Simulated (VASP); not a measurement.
The system is Si3Ge.

```
CELL_PARAMETERS angstrom
3.95738 2.17838 3.28699
-3.96502 2.36358 3.16532
0.15656 -4.46215 3.16968
ATOMIC_POSITIONS crystal
Si 0.62049 0.10125 0.61854
Si 0.36268 0.36442 0.87458
Si 0.86307 0.37325 0.37992
Si 0.38181 0.88734 0.37815
Si 0.12825 0.61432 0.60733
Si 0.60902 0.62858 0.11631
Ge 0.85130 0.88848 0.90003
Ge 0.13007 0.16303 0.13516
```

The cell was built by a generator and needn't be a form met in nature.

```yaml
Program: VASP 6.6.1
Task: relaxation of cell and atoms
Functional: PBE
Potentials_or_basis: VASP PAW PBE potentials, release 64 (Si, Ge_d)
Cutoff: 520 eV
k_mesh: 4 × 4 × 4
Occupations: gaussian, width 0.15 eV
Spin: no spin polarisation
```

At the start: pressure 0.6 GPa; volume 21.37 Å³/atom.

Task: How do energy, volume and symmetry change on relaxing?

Result: Over 18 steps the energy falls by 126.7 meV/atom and the volume is 21.19 Å³/atom (-0.8 %); space group R-3m (No. 166, to 0.05 Å).

Step by step:
| step | energy change (eV) | largest force (eV/Å) | pressure (GPa) | volume (Å³) |
| --- | --- | --- | --- | --- |
| 1 | 0.0000 | 2.7822 | 0.61 | 170.94 |
| 2 | -0.7639 | 1.3250 | -1.41 | 172.75 |
| 3 | -0.7994 | 1.3403 | -1.43 | 172.45 |
| 4 | -0.9657 | 0.4434 | 0.35 | 168.14 |
| 5 | -0.9657 | 0.4393 | 0.47 | 168.17 |
| 6 | -0.9872 | 0.2081 | -0.08 | 169.18 |
| 7 | -0.9882 | 0.2141 | -0.22 | 169.45 |
| 8 | -0.9944 | 0.1711 | 0.00 | 168.95 |
| 9 | -0.9960 | 0.2645 | 0.43 | 168.18 |
| 10 | -0.9966 | 0.2381 | 0.25 | 168.43 |
| 11 | -1.0013 | 0.1530 | 0.30 | 168.63 |
| 12 | -1.0052 | 0.1358 | 0.39 | 168.89 |
| 13 | -1.0045 | 0.2805 | 0.42 | 169.43 |
| 14 | -1.0063 | 0.1982 | 0.01 | 169.15 |
| 15 | -1.0100 | 0.1528 | 0.05 | 169.38 |
| 16 | -1.0117 | 0.1116 | -0.05 | 169.65 |
| 17 | -1.0131 | 0.0494 | -0.17 | 169.57 |
| 18 | -1.0134 | 0.0260 | -0.11 | 169.53 |

Final structure:
```xyz
8
Lattice="3.9150 2.2591 3.1936 -3.9149 2.2614 3.1938 0.0000 -4.5190 3.1942" Properties=species:S:1:pos:R:3 pbc="T T T"
Si    1.8980   -1.1347    4.3713
Si   -0.0389   -2.2413    5.1908
Si    1.8981    1.0983    5.1836
Si   -1.9675    1.1004    5.1882
Si   -1.9741   -1.1312    4.3677
Si   -0.0350    2.2203    4.3733
Ge   -0.0358   -0.0131    8.3518
Ge   -0.0342   -0.0119    1.2275
```

Run time: the PBE cell relaxation behind this (8 atoms in its input) needed 2.6 min on 2 MPI ranks of Intel Xeon 6975P-C (Granite Rapids). Launch command: `mpirun -np 2 vasp_std > vasp.out`. The host was shared with other jobs, which can slow a run.

Refining the calculation:

The output of the VASP run above holds a warning:

```
You have a (more or less) 'small supercell' and for smaller cells
it is recommended to use the reciprocal-space projection scheme!
The real-space optimization is not efficient for small cells and it
is also less accurate ...
Therefore, set LREAL=.FALSE. in the INCAR file.
```

LREAL = Auto evaluates the projectors on a real-space grid. That approximation is meant to save time in large cells, and LREAL = .FALSE. avoids its error.

The run was repeated with this line in the INCAR, and nothing else changed:

```
LREAL = .FALSE.
```

The warning no longer appears.

|  | first run | second run |
| --- | --- | --- |
| relaxed volume per atom (Å³) | 21.19 | 21.15 |

Here the values hardly move, which could only be known by checking.

Both runs used VASP 6.6.1, the later one in a build with local bug fixes. The second took 8.7 min on one core of an Intel Xeon 6975P-C, on a shared host.
